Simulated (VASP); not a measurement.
# ZnO in VASP: further runs

The runs below take ZnO through work function, with PBEsol.

Everything below comes from runs of VASP 6.6.1. Logs are shortened: lines on timing, memory, paths and dates and some standing lists are left out, and cuts for length are marked.

## Step 1: Starting point

The cell holds a slab with vacuum, 20 atoms: a = 3.249 Å, b = 5.206 Å, c = 28.194 Å, α = 90.00°, β = 90.00°, γ = 90.00°.

## Step 2: Work function, PBEsol

Contents of INCAR:

```
PREC = Accurate
ENCUT = 520
EDIFF = 1E-6
ISMEAR = 0
SIGMA = 0.05
LREAL = False
LASPH = True
NELM = 100
ALGO = Fast
ISIF = 2
LWAVE = False
LCHARG = True
LDIPOL = True
IDIPOL = 3
DIPOL = 0.5 0.5 0.500
GGA = PS
LVHAR = True
LVACPOTAV = True
KPAR = 8
```

Contents of KPOINTS:

```
Automatic mesh
0
Gamma
  8 6 1
```

Contents of POSCAR:

```
ZnO
1.0
    3.2493080000      0.0000000000      0.0000000000
    0.0000000000      5.2057090000      0.0000000000
    0.0000000000      0.0000000000     28.1939275150
Zn O
10 10
Direct
    0.0000000000      0.5000000000      0.2837490447
    0.4999999999      0.0000000000      0.3170184225
    0.5000000000      0.5000000000      0.3835571779
    0.9999999999      0.0000000000      0.4168265557
    0.0000000000      0.5000000000      0.4833653111
    0.4999999999      0.0000000000      0.5166346889
    0.5000000000      0.5000000000      0.5831734443
    0.9999999999      0.0000000000      0.6164428221
    0.0000000000      0.5000000000      0.6829815775
    0.4999999999      0.0000000000      0.7162509553
    0.4999999999      0.3790100000      0.3170184225
    0.0000000000      0.8790100000      0.2837490447
    0.9999999999      0.3790100000      0.4168265557
    0.5000000000      0.8790100000      0.3835571779
    0.4999999999      0.3790100000      0.5166346889
    0.0000000000      0.8790100000      0.4833653111
    0.9999999999      0.3790100000      0.6164428221
    0.5000000000      0.8790100000      0.5831734443
    0.4999999999      0.3790100000      0.7162509553
    0.0000000000      0.8790100000      0.6829815775
```

Potentials or basis: VASP PAW PBE potentials, release 64 (Zn, O).

Run with:

```
$ cat potpaw_PBE.64/Zn/POTCAR potpaw_PBE.64/O/POTCAR > POTCAR
$ mpirun -np 8 vasp_std > vasp.out
```

OUTCAR:

```text
PREC = Accurate
   ENCUT = 520
   EDIFF = 1E-6
   ISMEAR = 0
   LREAL = False
   LASPH = True
   NELM = 100
   ISIF = 2
   GGA = PS

 ion  position               nearest neighbor table
   1  0.000  0.500  0.284-  12 1.97  11 1.98  11 1.98
   2  0.500  0.000  0.317-  11 1.97  14 1.98  12 1.98  12 1.98
   3  0.500  0.500  0.384-  14 1.97  11 1.98  13 1.98  13 1.98
   4  1.000  0.000  0.417-  13 1.97  16 1.98  14 1.98  14 1.98
   5  0.000  0.500  0.483-  16 1.97  13 1.98  15 1.98  15 1.98
   6  0.500  0.000  0.517-  15 1.97  18 1.98  16 1.98  16 1.98
   7  0.500  0.500  0.583-  18 1.97  15 1.98  17 1.98  17 1.98
   8  1.000  0.000  0.616-  17 1.97  20 1.98  18 1.98  18 1.98
   9  0.000  0.500  0.683-  20 1.97  17 1.98  19 1.98  19 1.98
  10  0.500  0.000  0.716-  19 1.97  20 1.98  20 1.98
  11  0.500  0.379  0.317-   2 1.97   3 1.98   1 1.98   1 1.98
  12  0.000  0.879  0.284-   1 1.97   2 1.98   2 1.98
  13  1.000  0.379  0.417-   4 1.97   5 1.98   3 1.98   3 1.98
  14  0.500  0.879  0.384-   3 1.97   2 1.98   4 1.98   4 1.98
  15  0.500  0.379  0.517-   6 1.97   7 1.98   5 1.98   5 1.98
  16  0.000  0.879  0.483-   5 1.97   4 1.98   6 1.98   6 1.98
  17  1.000  0.379  0.616-   8 1.97   9 1.98   7 1.98   7 1.98
  18  0.500  0.879  0.583-   7 1.97   6 1.98   8 1.98   8 1.98
  19  0.500  0.379  0.716-  10 1.97   9 1.98   9 1.98
  20  0.000  0.879  0.683-   9 1.97   8 1.98  10 1.98  10 1.98

  LATTYP: Found a simple orthorhombic cell.
 ALAT       =     3.2493080000
 B/A-ratio  =     1.6020977390
 C/A-ratio  =     8.6769021327

  Lattice vectors:

 A1 = (   3.2493080000,   0.0000000000,   0.0000000000)
 A2 = (   0.0000000000,   5.2057090000,   0.0000000000)
 A3 = (   0.0000000000,   0.0000000000,  28.1939275150)

Analysis of symmetry for initial positions (statically):
=====================================================================
 Subroutine PRICEL returns:
 Original cell was already a primitive cell.

 Routine SETGRP: Setting up the symmetry group for a
 simple orthorhombic supercell.

 Subroutine GETGRP returns: Found  4 space group operations
 (whereof  2 operations were pure point group operations)
 out of a pool of  8 trial point group operations.

The static configuration has the point symmetry C_1h.
 The point group associated with its full space group is C_2v.

Analysis of symmetry for dynamics (positions and initial velocities):
=====================================================================
 Subroutine PRICEL returns:
 Original cell was already a primitive cell.

 Routine SETGRP: Setting up the symmetry group for a
 simple orthorhombic supercell.

 Subroutine GETGRP returns: Found  4 space group operations
[... 150 lines left out ...]
   ISMEAR =     0;   SIGMA  =   0.05  broadening in eV -4-tet -1-fermi 0-gaus
   EFERMI_NEDOS =   21; number of points for ismear=-14 and -15
   IALGO  =     68    algorithm
   IMIX   =      4    mixing-type and parameters
     AMIX     =   0.40;   BMIX     =  1.00
     AMIX_MAG =   1.60;   BMIX_MAG =  1.00
  volume/ion in A,a.u.               =      23.84       160.91
  Fermi-wavevector in a.u.,A,eV,Ry     =   1.183106  2.235746 19.044607  1.399739
  Thomas-Fermi vector in A             =   2.319347
   LORBIT       =      0    0 simple, 1 ext, 2 COOP (PROOUT), +10 PAW based schemes
   GGA     = PS    functional components
   LHFCALC =     F    Hartree Fock is set to
   AEXX    =    0.0000 exact exchange contribution
   IVDW    =     0    specifies the selected vdW correction
   LEPSILON=     F    determine dielectric tensor
   LRPA    =     F    only Hartree local field effects (RPA)
 non-spin polarized calculation
 RMM-DIIS sequential band-by-band and
 Gauss-broadening in eV      SIGMA  =   0.05
  energy-cutoff  :      520.00
  volume of cell :      476.90
 maximum number of plane-waves:     12904
   NGX = 13   NGY = 19   NGZ =105

 dipolmoment           0.000000      0.000000      0.000000 electrons x Angstroem

 number of electron     180.0000029 magnetization

 dipolmoment           0.000000      0.000000     -0.000000 electrons x Angstroem

 Free energy of the ion-electron system (eV)
  ---------------------------------------------------
  ext. energy  EPLUGINS =         0.00000000
  ---------------------------------------------------
  free energy    TOTEN  =       -94.19190916 eV

  energy without entropy =      -94.19190916  energy(sigma->0) =      -94.19190916

 E-fermi :  -1.7293     XC(G=0):  -6.0622

 val. band max:       -1.9534237986   @ k =   0.0000   0.0000   0.0000
 cond. band min:      -1.5129138645   @ k =   0.0000   0.0000   0.0000
 fundamental gap:      0.4405099341
 Fermi energy:        -1.7293203849

 k-point     1 :       0.0000    0.0000    0.0000
  band No.  band energies     occupation
      1     -20.2622      2.00000
      2     -20.1894      2.00000
      3     -20.0355      2.00000
      4     -19.8212      2.00000
      5     -19.6244      2.00000
      6     -19.4825      2.00000
[... 2089 lines left out ...]
    101       4.3826      0.00000
    102       4.3826      0.00000
 [bands above 102 left out]

------------------------ aborting loop because EDIFF is reached ----------------------------------------

  FORCE on cell =-STRESS in cart. coord.  units (eV):
  Direction    XX          YY          ZZ          XY          YZ          ZX
  --------------------------------------------------------------------------------------
  -------------------------------------------------------------------------------------
  Total       -4.2058856     -4.9991354     -2.9139083      0.0000000      0.0000000      0.0000000
  in kB      -14.1299848    -16.7949662     -9.7894913      0.0000000      0.0000000      0.0000000
  external PRESSURE =     -13.5714807 kB  Pullay stress =       0.0000000 kB

 VOLUME and BASIS-vectors are now :
 -----------------------------------------------------------------------------
  energy-cutoff  :      520.00
  volume of cell :      476.90
      direct lattice vectors                 reciprocal lattice vectors
     3.249308000  0.000000000  0.000000000     0.307757836  0.000000000  0.000000000
     0.000000000  5.205709000  0.000000000     0.000000000  0.192096792  0.000000000
     0.000000000  0.000000000 28.193927515     0.000000000  0.000000000  0.035468631

 POSITION                                       TOTAL-FORCE (eV/Angst)
 -----------------------------------------------------------------------------------
      0.00000      2.60285      8.00000         0.000000      1.344083      1.259176
      1.62465      0.00000      8.93799         0.000000     -0.774694     -0.763677
      1.62465      2.60285     10.81398         0.000000      0.166087      0.177662
      3.24931      0.00000     11.75198         0.000000     -0.167599     -0.089029
      0.00000      2.60285     13.62797         0.000000     -0.048814      0.038810
      1.62465      0.00000     14.56596         0.000000     -0.048814     -0.038810
[... 12 lines left out ...]
      1.62465      1.97302     20.19393         0.000000     -0.675290     -0.190109
      0.00000      4.57587     19.25593         0.000000     -0.018772      0.912620
 -----------------------------------------------------------------------------------
    total drift:                                0.000002     -0.007179      0.000070

  FREE ENERGIE OF THE ION-ELECTRON SYSTEM (eV)
  ---------------------------------------------------
  free  energy   TOTEN  =       -94.1919091627 eV

  energy  without entropy=      -94.1919091627  energy(sigma->0) =      -94.19190916

 vacuum level on the upper side and lower side of the slab         3.216         3.216
```

stdout:

```text
POSCAR found type information on POSCAR ZnO
 POSCAR found :  2 types and      20 ions
 scaLAPACK will be used
 -----------------------------------------------------------------------------
|                                                                             |
[... 53 lines left out ...]
|     field-free region was found. Please increase the size of  your cell     |
|     in the dimension of the dipole correction to obtain accurate            |
|     workfunction values.                                                    |
|                                                                             |
 -----------------------------------------------------------------------------
```

Wall time 7.2 min (8 MPI ranks of Intel Xeon Platinum 8488C (Sapphire Rapids), shared host); peak memory 0.94 GiB.

What came out:

```
Free energy                            : -94.1919 eV
Largest force                          : 1.842 eV/Å
Band gap on the k mesh                 : 0.44 eV, direct
Ionisation potential of the upper face : 5.17 eV
```

Forces on the atoms (eV/Å):
```
Zn   0.000  1.344  1.259
Zn   0.000 -0.775 -0.764
Zn   0.000  0.166  0.178
Zn   0.000 -0.168 -0.089
Zn   0.000 -0.049  0.039
Zn   0.000 -0.049 -0.039
Zn   0.000 -0.168  0.089
Zn   0.000  0.166 -0.178
Zn   0.000 -0.775  0.764
Zn   0.000  1.344 -1.259
O    0.000 -0.019 -0.913
O    0.000 -0.675  0.190
O    0.000  0.081 -0.135
O    0.000  0.032  0.314
O    0.000  0.062 -0.065
O    0.000  0.062  0.065
O    0.000  0.032 -0.314
O    0.000  0.081  0.135
O    0.000 -0.675 -0.190
O    0.000 -0.019  0.913
```

Caveat: the PAW data sets were made with another functional, which shifts forces and pressure a little.

## Step 3: Work function, PBEsol

This run uses another cell than the first one, of 14.54 Å³/atom, 0.610 times its volume.

INCAR is that of step 2.

KPOINTS is that of step 2.

Contents of POSCAR:

```
ZnO
1.0
    3.2493080000      0.0000000000      0.0000000000
    0.0000000000      5.2057090000      0.0000000000
    0.0000000000      0.0000000000     17.1939275176
Zn O
10 10
Direct
    0.0000000000      0.5000000000      0.1454001709
    0.4999999999      0.0000000000      0.1999539909
    0.5000000000      0.5000000000      0.3090616305
    0.9999999999      0.0000000000      0.3636154504
    0.0000000000      0.5000000000      0.4727230900
    0.4999999999      0.0000000000      0.5272769100
    0.5000000000      0.5000000000      0.6363845496
    0.9999999999      0.0000000000      0.6909383695
    0.0000000000      0.5000000000      0.8000460091
    0.4999999999      0.0000000000      0.8545998291
    0.4999999999      0.3790100000      0.1999539909
    0.0000000000      0.8790100000      0.1454001709
    0.9999999999      0.3790100000      0.3636154504
    0.5000000000      0.8790100000      0.3090616305
    0.4999999999      0.3790100000      0.5272769100
    0.0000000000      0.8790100000      0.4727230900
    0.9999999999      0.3790100000      0.6909383695
    0.5000000000      0.8790100000      0.6363845496
    0.4999999999      0.3790100000      0.8545998291
    0.0000000000      0.8790100000      0.8000460091
```

Potentials or basis: VASP PAW PBE potentials, release 64 (Zn, O).

Run with:

```
$ cat potpaw_PBE.64/Zn/POTCAR potpaw_PBE.64/O/POTCAR > POTCAR
$ mpirun -np 8 vasp_std > vasp.out
```

OUTCAR:

```text
PREC = Accurate
   ENCUT = 520
   EDIFF = 1E-6
   ISMEAR = 0
   LREAL = False
   LASPH = True
   NELM = 100
   ISIF = 2
   GGA = PS

 ion  position               nearest neighbor table
   1  0.000  0.500  0.145-  12 1.97  11 1.98  11 1.98
   2  0.500  0.000  0.200-  11 1.97  14 1.98  12 1.98  12 1.98
   3  0.500  0.500  0.309-  14 1.97  11 1.98  13 1.98  13 1.98
   4  1.000  0.000  0.364-  13 1.97  16 1.98  14 1.98  14 1.98
[... 2352 lines left out ...]
  -------------------------------------------------------------------------------------
  Total       -4.1970242     -4.8133322     -3.1321187      0.0000000      0.0000000      0.0000000
  in kB      -23.1209776    -26.5161557    -17.2545221      0.0000000      0.0000000      0.0000000
  external PRESSURE =     -22.2972185 kB  Pullay stress =       0.0000000 kB

 VOLUME and BASIS-vectors are now :
 -----------------------------------------------------------------------------
  energy-cutoff  :      520.00
  volume of cell :      290.83
      direct lattice vectors                 reciprocal lattice vectors
     3.249308000  0.000000000  0.000000000     0.307757836  0.000000000  0.000000000
     0.000000000  5.205709000  0.000000000     0.000000000  0.192096792  0.000000000
     0.000000000  0.000000000 17.193927518     0.000000000  0.000000000  0.058160068

 POSITION                                       TOTAL-FORCE (eV/Angst)
 -----------------------------------------------------------------------------------
      0.00000      2.60285      2.50000         0.000000      1.324073      1.225041
      1.62465      0.00000      3.43799         0.000000     -0.764732     -0.753302
      1.62465      2.60285      5.31398         0.000000      0.163477      0.176001
      3.24931      0.00000      6.25198         0.000000     -0.166001     -0.087636
      0.00000      2.60285      8.12797         0.000000     -0.048783      0.038488
      1.62465      0.00000      9.06596         0.000000     -0.048783     -0.038488
[... 12 lines left out ...]
      1.62465      1.97302     14.69393         0.000000     -0.666032     -0.163128
      0.00000      4.57587     13.75593         0.000000     -0.016769      0.908771
 -----------------------------------------------------------------------------------
    total drift:                                0.000002     -0.006579      0.000069

  FREE ENERGIE OF THE ION-ELECTRON SYSTEM (eV)
  ---------------------------------------------------
  free  energy   TOTEN  =       -94.2260267249 eV

  energy  without entropy=      -94.2260267224  energy(sigma->0) =      -94.22602672
```

OSZICAR:

```text
N       E                     dE             d eps       ncg     rms          rms(c)
DAV:   1     0.225913432075E+04    0.22591E+04   -0.82146E+04  4336   0.228E+03
DAV:   2     0.402129633160E+03   -0.18570E+04   -0.17600E+04  4320   0.602E+02
DAV:   3    -0.584173175544E+02   -0.46055E+03   -0.44303E+03  4576   0.249E+02
[... 11 lines left out ...]
RMM:  15    -0.942259753670E+02   -0.63667E-04   -0.34891E-04  5083   0.569E-02    0.288E-02
RMM:  16    -0.942260127696E+02   -0.37403E-04   -0.12051E-04  5029   0.340E-02    0.144E-02
RMM:  17    -0.942260226211E+02   -0.98515E-05   -0.25530E-05  4658   0.141E-02    0.517E-03
RMM:  18    -0.942260263452E+02   -0.37241E-05   -0.71669E-06  3832   0.907E-03    0.419E-03
RMM:  19    -0.942260267249E+02   -0.37967E-06   -0.29845E-06  3603   0.562E-03
   1 F= -.94226027E+02 E0= -.94226027E+02  d E =-.254938E-08
```

stdout:

```text
POSCAR found type information on POSCAR ZnO
 POSCAR found :  2 types and      20 ions
 scaLAPACK will be used
 -----------------------------------------------------------------------------
|                                                                             |
|           W    W    AA    RRRRR   N    N  II  N    N   GGGG   !!!           |
[... 100 lines left out ...]
|                                                                             |
|     Did not find any points to average over, which means that no vacuum     |
|     field-free region was found. Please increase the size of  your cell     |
|     in the dimension of the dipole correction to obtain accurate            |
|     workfunction values.                                                    |
|
```

Wall time 2.9 min (8 MPI ranks of Intel Xeon Platinum 8488C (Sapphire Rapids), shared host); peak memory 0.63 GiB.

What came out:

* Free energy: -94.2260 eV
* Largest force: 1.804 eV/Å
* Band gap on the k mesh: 0.36 eV, direct

Forces on the atoms (eV/Å):
```
Zn   0.000  1.324  1.225
Zn   0.000 -0.765 -0.753
Zn   0.000  0.163  0.176
Zn   0.000 -0.166 -0.088
Zn   0.000 -0.049  0.038
Zn   0.000 -0.049 -0.038
Zn   0.000 -0.166  0.088
Zn   0.000  0.163 -0.176
Zn   0.000 -0.765  0.753
Zn   0.000  1.324 -1.225
O    0.000 -0.017 -0.909
O    0.000 -0.666  0.163
O    0.000  0.080 -0.133
O    0.000  0.033  0.309
O    0.000  0.062 -0.064
O    0.000  0.062  0.064
O    0.000  0.033 -0.309
O    0.000  0.080  0.133
O    0.000 -0.666 -0.163
O    0.000 -0.017  0.909
```

Caveat: the PAW data sets were made with another functional, which shifts forces and pressure a little.

(Continued in part 2 of 3.)

A closer look at the VASP input:

The output of one of the VASP runs behind these results (ZnO, PBEsol, 8×6×1 mesh) holds a warning:

```
The minimum charge density times volume of the cell along the axis
of the dipole correction is larger 1E-1, which could mean that your
workfunction is not accurate as there is no field free region in
your cell. Please consider either increasing the size of your cell
along the dipole correction (vacuum dimension) or perhaps
increasing the precision of your calculation.
```

The vacuum is too thin. The density hasn't died away where the dipole correction puts its step in the potential, so the correction isn't reliable.

The run was repeated with 8 Å more vacuum around the slab, and nothing else changed.

The warning no longer appears.

|  | first run | second run |
| --- | --- | --- |
| gap on the k mesh (eV) | 0.36 | 0.44 |
| energy per atom, σ → 0 (eV) | -4.7113 | -4.7095 |
| largest force on an atom (eV/Å) | 1.804 | 1.842 |

With the change the gap rises by 0.08 eV and the largest force rises by 0.038 eV/Å. As far as this setting goes, the second run's values are the better ones. The other settings are as before, and weren't tested. A separate warning, that VASP found no points to average the vacuum level over, does appear in the second run's output, so the level should be checked against the potential. The second run is a new one, and none of those above.

Both runs used VASP 6.6.1, the later one in a build with local bug fixes that don't change this comparison. The second took 21 min on one core of an Intel Xeon 6975P-C, on a shared host.
